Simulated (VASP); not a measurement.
# Te2Mo: how numerical settings change the zone-centre modes, part 3 of 3

How far do the zone-centre frequencies of Te2Mo depend on the numerical settings? The starting structure is a measured crystal structure from the Crystallography Open Database.

VASP 6.6.1.

Results so far: reference B1g (2) 296.5 cm⁻¹; a 4×4×1 mesh B1g (2) 294.9 cm⁻¹.

The database entry behind the starting cell has ideal inner coordinates that were not refined, so it need not match the best structure at ambient conditions.

### 4. Modes with a cutoff of 240 eV

Level of this step: LDA; plane waves and PAW (Te, Mo_sv) (VASP).

Against step 2 the input has ENCUT = 240.

The input, INCAR:

```
SYSTEM = Te2Mo
PREC = Accurate
ENCUT = 240
EDIFF = 1E-08
NELM = 100
ISMEAR = 0
SIGMA = 0.03
LREAL = .FALSE.
ALGO = Normal
GGA = CA
NBANDS = 32
LORBIT = 11
LWAVE = .FALSE.
LCHARG = .FALSE.
KPAR = 4
IBRION = 8
LEPSILON = .TRUE.
ISIF = 2
```

The input, POSCAR:

```
Te2Mo
1.0
    3.4743468299      0.0000000000      0.0000000000
   -1.7371734149      3.0088726162      0.0000000000
    0.0000000000      0.0000000000     13.7688524040
Te Mo
4 2
Direct
    0.6666666667      0.3333333333      0.3806722167
    0.3333333333      0.6666666667      0.8806722167
    0.6666666667      0.3333333333      0.1193277833
    0.3333333333      0.6666666667      0.6193277833
    0.6666666667      0.3333333333      0.7500000000
    0.3333333333      0.6666666667      0.2500000000
```

The input, KPOINTS:

```
Automatic mesh
0
Gamma
8 8 2
0 0 0
```

Potentials, in the order of the species: Te and Mo_sv (LDA family, release 64).

Launch:

```console
> mpirun -np 4 vasp_std
```

Log:

```text
[... set-up lines as in an earlier step ...]
 entering main loop
       N       E                     dE             d eps       ncg     rms          rms(c)
DAV:   1     0.242039955306E+03    0.24204E+03   -0.19196E+04  1640   0.801E+02
DAV:   2    -0.296426557679E+02   -0.27168E+03   -0.26391E+03  1640   0.255E+02
DAV:   3    -0.422875780089E+02   -0.12645E+02   -0.12553E+02  1560   0.484E+01
DAV:   4    -0.425711647625E+02   -0.28359E+00   -0.28298E+00  1560   0.691E+00
[...]
DAV:  16    -0.412185683260E+02    0.86006E-06   -0.19746E-06  1568   0.697E-03    0.158E-02
DAV:  17    -0.412185682234E+02    0.10259E-06   -0.48458E-07  1536   0.311E-03    0.363E-03
DAV:  18    -0.412185682134E+02    0.99408E-08   -0.64014E-08  1456   0.114E-03
   1 F= -.41218568E+02 E0= -.41218568E+02  d E =-.184841E-51
 Linear response reoptimize wavefunctions to high precision
DAV:   1    -0.412185682113E+02    0.20918E-08   -0.38029E-08  1592   0.972E-04
DAV:   2    -0.412185682115E+02   -0.13188E-09   -0.97312E-10   784   0.139E-04
[...]
RMM:  18    -0.681013434840E+00   -0.40282E-08   -0.94721E-08  8676   0.301E-05    0.102E-06
 first order change of Fermi-energy   0.36711E+00
 force on displaced ion       5 direction 1 : -14.629   0.003  -0.000
 Born effective charge ion    5 direction 1 :  -3.306  -0.000   0.000
 Linear response progress:
  Degree of freedom:   4/  4
       N       E                     dE             d eps       ncg     rms          rms(c)
RMM:   1    -0.986233964083E+00   -0.98623E+00    0.84867E-01  1437   0.201E+01
RMM:   2    -0.812533894285E+00    0.17370E+00   -0.31763E-01  1809   0.264E+00    0.153E-01
RMM:   3    -0.818701737283E+00   -0.61678E-02   -0.17807E-02  2219   0.520E-01    0.789E-02
RMM:   4    -0.817999944775E+00    0.70179E-03   -0.71880E-04  2354   0.908E-02    0.382E-02
[...]
RMM:  18    -0.817794243471E+00   -0.17114E-07   -0.14084E-07  2062   0.170E-05    0.123E-06
RMM:  19    -0.817794215487E+00    0.27984E-07    0.12004E-08  1187   0.153E-05    0.454E-07
RMM:  20    -0.817794222542E+00   -0.70555E-08   -0.32938E-08  1026   0.147E-05    0.409E-07
 first order change of Fermi-energy  -0.10439E+00
 force on displaced ion       5 direction 3 :  -0.000  -0.000 -22.033
 Born effective charge ion    5 direction 3 :  -0.000   0.000  -1.906
 Born effective charges drift removed
 Linear response finished
```

The job ended after 2.1 min (4 MPI ranks of AMD EPYC 9R45, shared host; peak memory 1.5 GiB).

Parts of OUTCAR (step 4):

```text
  Total       -1.6319829     -1.6319829     -1.6031728     -0.0000000      0.0000000     -0.0000000
  in kB      -18.1656724    -18.1656724    -17.8449858     -0.0000000      0.0000000     -0.0000000
  external PRESSURE =     -18.0587768 kB  Pullay stress =       0.0000000 kB

 POSITION                                       TOTAL-FORCE (eV/Angst)
 -----------------------------------------------------------------------------------
      1.73717      1.00296      5.24142         0.000000     -0.000000      0.014987
     -0.00000      2.00592     12.12585        -0.000000     -0.000000      0.014987
      1.73717      1.00296      1.64301         0.000000      0.000000     -0.014987
     -0.00000      2.00592      8.52743        -0.000000      0.000000     -0.014987
      1.73717      1.00296     10.32664        -0.000000      0.000000     -0.000000
     -0.00000      2.00592      3.44221         0.000000      0.000000     -0.000000
 -----------------------------------------------------------------------------------
    total drift:                                0.000000     -0.000000      0.000000

 MACROSCOPIC STATIC DIELECTRIC TENSOR (including local field effects in DFT)
 ------------------------------------------------------
          20.357912     0.000000     0.000000
           0.000000    20.357912    -0.000000
          -0.000000     0.000000    12.368464
 ------------------------------------------------------

 MACROSCOPIC STATIC DIELECTRIC TENSOR IONIC CONTRIBUTION
 ------------------------------------------------------
           1.879154     0.000000    -0.000000
           0.000000     1.879154    -0.000000
          -0.000000    -0.000000     0.418696
 ------------------------------------------------------

[... 1 part as in an earlier step ...]

[... 1 further part left out ...]
```

With a cutoff of 240 eV the compared modes are at the top B1g (2) 296.3, A2u 289.6 cm⁻¹, at the bottom B1g (1) 37.6, E2g 27.7 cm⁻¹, with 4 more of the listed ones between; the largest shift among the levels compared is -1.3 cm⁻¹, in E2g, from the reference.

### 5. Modes with a 10×10×2 mesh

Against step 2 the input has a 10×10×2 mesh.

Edit INCAR of step 4 so:

```diff
@@ -2,3 +2,3 @@
 PREC = Accurate
-ENCUT = 240
+ENCUT = 450
 EDIFF = 1E-08
```

POSCAR is that of step 4.

The input, KPOINTS:

```
Automatic mesh
0
Gamma
10 10 2
0 0 0
```

Launch:

```console
> mpirun -np 4 vasp_std
```

Log:

```text
[... set-up lines as in an earlier step ...]
 entering main loop
       N       E                     dE             d eps       ncg     rms          rms(c)
DAV:   1     0.391851215782E+03    0.39185E+03   -0.25379E+04  2088   0.131E+03
DAV:   2    -0.193314111386E+02   -0.41118E+03   -0.40084E+03  2184   0.338E+02
DAV:   3    -0.420681969962E+02   -0.22737E+02   -0.22330E+02  2256   0.674E+01
DAV:   4    -0.426111146093E+02   -0.54292E+00   -0.54165E+00  2096   0.106E+01
[...]
DAV:  18    -0.412631674221E+02    0.11191E-07   -0.29754E-08  1664   0.740E-04    0.228E-03
DAV:  19    -0.412631674120E+02    0.10107E-07   -0.51591E-08  1824   0.110E-03    0.413E-04
DAV:  20    -0.412631674117E+02    0.31196E-09   -0.41214E-09  1064   0.309E-04
   1 F= -.41263167E+02 E0= -.41263167E+02  d E =-.189895E-49
 Linear response reoptimize wavefunctions to high precision
DAV:   1    -0.412631674118E+02   -0.13188E-09   -0.66487E-10  1048   0.117E-04
DAV:   2    -0.412631674120E+02   -0.11187E-09   -0.17147E-10  1056   0.551E-05
[...]
RMM:  22    -0.687236267025E+00   -0.99582E-08   -0.15512E-08 13423   0.237E-05    0.216E-06
 first order change of Fermi-energy   0.42667E+00
 force on displaced ion       5 direction 1 : -14.709   0.002   0.000
 Born effective charge ion    5 direction 1 :  -3.300  -0.000   0.000
 Linear response progress:
  Degree of freedom:   4/  4
       N       E                     dE             d eps       ncg     rms          rms(c)
RMM:   1    -0.992482765699E+00   -0.99248E+00    0.74226E-01  2027   0.204E+01
RMM:   2    -0.818489316405E+00    0.17399E+00   -0.30335E-01  2569   0.263E+00    0.154E-01
RMM:   3    -0.824822368761E+00   -0.63331E-02   -0.21058E-02  2978   0.591E-01    0.798E-02
RMM:   4    -0.824224040592E+00    0.59833E-03   -0.65853E-04  3324   0.104E-01    0.403E-02
[...]
RMM:  23    -0.823960714416E+00    0.44345E-08   -0.26291E-07  1344   0.190E-05    0.132E-06
RMM:  24    -0.823960753984E+00   -0.39568E-07   -0.28872E-07  1286   0.189E-05    0.132E-06
RMM:  25    -0.823960749145E+00    0.48389E-08   -0.27906E-07  1260   0.189E-05    0.130E-06
 first order change of Fermi-energy  -0.11319E+00
 force on displaced ion       5 direction 3 :  -0.000   0.000 -22.069
 Born effective charge ion    5 direction 3 :  -0.000   0.000  -1.900
 Born effective charges drift removed
 Linear response finished
```

Wall time 8 min (4 MPI ranks); peak memory 3.4 GiB.

From OUTCAR (step 5):

```text
  Total       -0.0098088     -0.0098088      0.0034079     -0.0000000     -0.0000000      0.0000000
  in kB       -0.1091817     -0.1091817      0.0379335     -0.0000000     -0.0000000      0.0000000
  external PRESSURE =      -0.0601433 kB  Pullay stress =       0.0000000 kB

 POSITION                                       TOTAL-FORCE (eV/Angst)
 -----------------------------------------------------------------------------------
      1.73717      1.00296      5.24142         0.000000      0.000000      0.002570
     -0.00000      2.00592     12.12585        -0.000000     -0.000000      0.002570
      1.73717      1.00296      1.64301        -0.000000      0.000000     -0.002570
     -0.00000      2.00592      8.52743        -0.000000     -0.000000     -0.002570
      1.73717      1.00296     10.32664        -0.000000      0.000000     -0.000000
     -0.00000      2.00592      3.44221         0.000000      0.000000     -0.000000
 -----------------------------------------------------------------------------------
    total drift:                                0.000000     -0.000000      0.000000

 MACROSCOPIC STATIC DIELECTRIC TENSOR (including local field effects in DFT)
 ------------------------------------------------------
          20.183861     0.000000     0.000000
           0.000000    20.183861     0.000000
          -0.000000     0.000000    12.370579
 ------------------------------------------------------

 MACROSCOPIC STATIC DIELECTRIC TENSOR IONIC CONTRIBUTION
 ------------------------------------------------------
           1.874683     0.000000     0.000000
           0.000000     1.874683     0.000000
           0.000000     0.000000     0.415366
 ------------------------------------------------------

[... 1 part as in an earlier step ...]

[... 1 further part left out ...]
```

With a 10×10×2 mesh the compared modes are at the top B1g (2) 296.4, A2u 289.7 cm⁻¹, at the bottom B1g (1) 38.2, E2g 28.9 cm⁻¹, with 4 more of the listed ones between; the largest shift among the levels compared is -0.2 cm⁻¹, in B1g (1), from the reference.

### 6. Modes with finite displacements

Against step 2 the input has IBRION = 6, NFREE = 2, POTIM = 0.015 and no LEPSILON (also changed: NSW).

Edit INCAR of step 5 so:

```diff
@@ -15,4 +15,6 @@
 KPAR = 4
-IBRION = 8
-LEPSILON = .TRUE.
+IBRION = 6
+NFREE = 2
+POTIM = 0.015
+NSW = 1
 ISIF = 2
```

POSCAR is that of step 5.

The input, KPOINTS:

```
Automatic mesh
0
Gamma
8 8 2
0 0 0
```

Launch:

```console
> mpirun -np 4 vasp_std
```

Log:

```text
[... set-up lines as in an earlier step ...]
 entering main loop
       N       E                     dE             d eps       ncg     rms          rms(c)
[... 19 cycles as in an earlier step ...]
   1 F= -.41262049E+02 E0= -.41262049E+02  d E =-.253821E-51
[... from here on, the cycles between the ionic steps are left out ...]
   2 F= -.41261254E+02 E0= -.41261254E+02  d E =-.572839E-52
   3 F= -.41261254E+02 E0= -.41261254E+02  d E =-.408449E-52
   4 F= -.41260634E+02 E0= -.41260634E+02  d E =-.495921E-51
   5 F= -.41260564E+02 E0= -.41260564E+02  d E =-.199431E-50
   6 F= -.41260394E+02 E0= -.41260394E+02  d E =-.420799E-50
   7 F= -.41260394E+02 E0= -.41260394E+02  d E =-.150540E-11
   8 F= -.41259562E+02 E0= -.41259562E+02  d E =-.161443E-47
   9 F= -.41259562E+02 E0= -.41259562E+02  d E =-.638693E-51
 Finite differences progress:
  Degree of freedom:   4/  4
  Displacement:        2/  2
  Total:               8/  8
```

Run time: 2.3 min. Hardware: 4 MPI ranks; peak memory 1.7 GiB.

From OUTCAR (step 6):

```text
  Total        0.0031913      0.0031913      0.0083335      0.0000000      0.0000000     -0.0000000
  in kB        0.0355229      0.0355229      0.0927610      0.0000000      0.0000000     -0.0000000
  external PRESSURE =       0.0546023 kB  Pullay stress =       0.0000000 kB

 POSITION                                       TOTAL-FORCE (eV/Angst)
 -----------------------------------------------------------------------------------
      1.73717      1.00296      5.24142        -0.000000     -0.000000      0.003864
     -0.00000      2.00592     12.12585        -0.000000     -0.000000     -0.158348
      1.73717      1.00296      1.64301         0.000000      0.000000      0.000166
     -0.00000      2.00592      8.52743         0.000000      0.000000     -0.168770
      1.73717      1.00296     10.31164        -0.000000      0.000000      0.331675
     -0.00000      2.00592      3.44221         0.000000     -0.000000     -0.008586
 -----------------------------------------------------------------------------------
    total drift:                                0.000000     -0.000000     -0.000073

  FREE ENERGIE OF THE ION-ELECTRON SYSTEM (eV)
  ---------------------------------------------------
  free  energy   TOTEN  =       -41.2595620347 eV

  energy  without entropy=      -41.2595620347  energy(sigma->0) =      -41.25956203

[... 2 parts as in an earlier step ...]

[... 1 further part left out ...]
[key lines of the parts left out:]
E-fermi :   8.8809
```

The last energy, forces and stress in OUTCAR belong to the last displaced cell, not to that of POSCAR.

With finite displacements the compared modes are at the top B1g (2) 296.2, A2u 289.8 cm⁻¹, at the bottom B1g (1) 39.0, E2g 29.0 cm⁻¹, with 4 more of the listed ones between; the largest shift among the levels compared is +0.6 cm⁻¹, in B1g (1), from the reference.

### 7. Comparison

| run | B1g (2) | A2u | A1g | B2u | E1g | E2u | B1g (1) | E2g | method | core minutes |
| --- | --- | --- | --- | --- | --- | --- | --- | --- | --- | --- |
| reference | 296.5 | 289.8 | 178.0 | 174.5 | 121.2 | 118.7 | 38.4 | 29.0 | perturbation theory | 23.5 |
| a 4×4×1 mesh | 294.9 | 289.0 | 181.6 | 175.3 | 120.2 | 119.0 | 38.9 | 27.3 | perturbation theory | 4.27 |
| a cutoff of 240 eV | 296.3 | 289.6 | 178.0 | 174.5 | 121.1 | 118.6 | 37.6 | 27.7 | perturbation theory | 8.53 |
| a 10×10×2 mesh | 296.4 | 289.7 | 178.0 | 174.4 | 121.2 | 118.7 | 38.2 | 28.9 | perturbation theory | 31.9 |
| finite displacements | 296.2 | 289.8 | 178.0 | 174.4 | 120.9 | 118.7 | 39.0 | 29.0 | finite displacements | 9.13 |

Modes are in cm⁻¹, degenerate ones as one, matched between runs by symmetry and order. A number in brackets counts the listed modes of one symmetry from the lowest. The symmetry labels come from an automatic analysis and can be wrong where levels nearly coincide. Levels within 1 cm⁻¹ of another in the first run are left out, since their labels are uncertain. Core minutes are wall time times ranks of the run shown, on a shared host.

### 8. Summary of results

```
B1g (2), reference            : 296.5 cm⁻¹
E2g, reference                : 29.0 cm⁻¹
B1g (2), a 4×4×1 mesh         : 294.9 cm⁻¹
E2g, a 4×4×1 mesh             : 27.3 cm⁻¹
B1g (2), a cutoff of 240 eV   : 296.3 cm⁻¹
E2g, a cutoff of 240 eV       : 27.7 cm⁻¹
B1g (2), a 10×10×2 mesh       : 296.4 cm⁻¹
E2g, a 10×10×2 mesh           : 28.9 cm⁻¹
B1g (2), finite displacements : 296.2 cm⁻¹
E2g, finite displacements     : 29.0 cm⁻¹
```

In words: The largest change comes with a 4×4×1 mesh: +3.6 cm⁻¹ in A1g. On finer settings the modes change by up to -0.2 cm⁻¹ in B1g (1) with a 10×10×2 mesh, not denser along every axis. Other changes move the modes by more: +3.6 cm⁻¹ in A1g with a 4×4×1 mesh, -1.3 cm⁻¹ in E2g with a cutoff of 240 eV and +0.6 cm⁻¹ in B1g (1) with finite displacements. The dielectric constants and Born charges in the logs aren't compared here; at a small gap they can be far off, and in a run without a gap they mean nothing. The frequencies are harmonic, and the splitting of polar modes by their long-range field is left out. Further runs on this material are not shown.

### Correction: too coarse a k mesh for the dielectric tensor

The dielectric tensor of the phonon run in step 4 comes from a 8×8×2 mesh. It converges far more slowly with the k mesh than the energy does, because the transitions with the least energy weigh most and often lie in a small part of the zone. VASP doesn't warn of that, so only denser meshes can show it.

The rerun has a denser mesh (without the modes, to save time). It turns LASPH on too, which matters little in the LDA. Changes to INCAR:

```diff
-KPAR = 4
+KPAR = 8
-IBRION = 8
+LASPH = .TRUE.
```

KPOINTS:

```
Automatic mesh
0
Gamma
16 16 4
0 0 0
```

KPAR shares the k points among the ranks. The runs side by side:

| run | k mesh | ε∞ xx | ε∞ zz | wall time |
| --- | --- | --- | --- | --- |
| first run | 8×8×2 | 20.358 | 12.368 | 2.1 min |
| the same again | 8×8×2 | 20.358 | 12.368 | 2.4 min |
| test | 12×12×3 | 20.170 | 12.077 | 2.1 min |
| rerun | 16×16×4 | 20.168 | 12.048 | 4.4 min |

The last step of the series changes these results by at most 0.030 in ε∞, which is about how well the rerun is converged in this setting. The first run was on 4 MPI ranks of AMD EPYC 9R45 (Zen 5), shared host. The new runs used another build of VASP 6.6.1, on 8 MPI ranks of AMD EPYC (Zen 4) in a virtual machine, shared host.

The same test was made on these other runs of the study:

| run | quantity | first | rerun | wall time, on various hosts |
| --- | --- | --- | --- | --- |
| LDA phonon run, 10×10×2 mesh (step 5), rerun on 20×20×4, with LASPH turned on too | ε∞ xx | 20.184 | 20.188 | 8 min (4 ranks) → 9 min (16 ranks) |
|  | ε∞ zz | 12.371 | 12.053 |  |

ε∞ zz goes from 12.368 to 12.048 (-2.6 %). These values supersede the first ones. Other numbers and conclusions that rest on the first run may be off too.

[Lines on the potential files, build, host, timing and source positions are cut from VASP's logs without a mark.]

[Logs are printed without paths, hosts, clocks, repeated set-up lines and the standing remarks that a program may print on its own settings, such as how far it seeks lower states.]

[Hosts, paths, dates, database ids (printed as entryN), source tags and the programs' standing remarks are cut or masked in the printed files.]
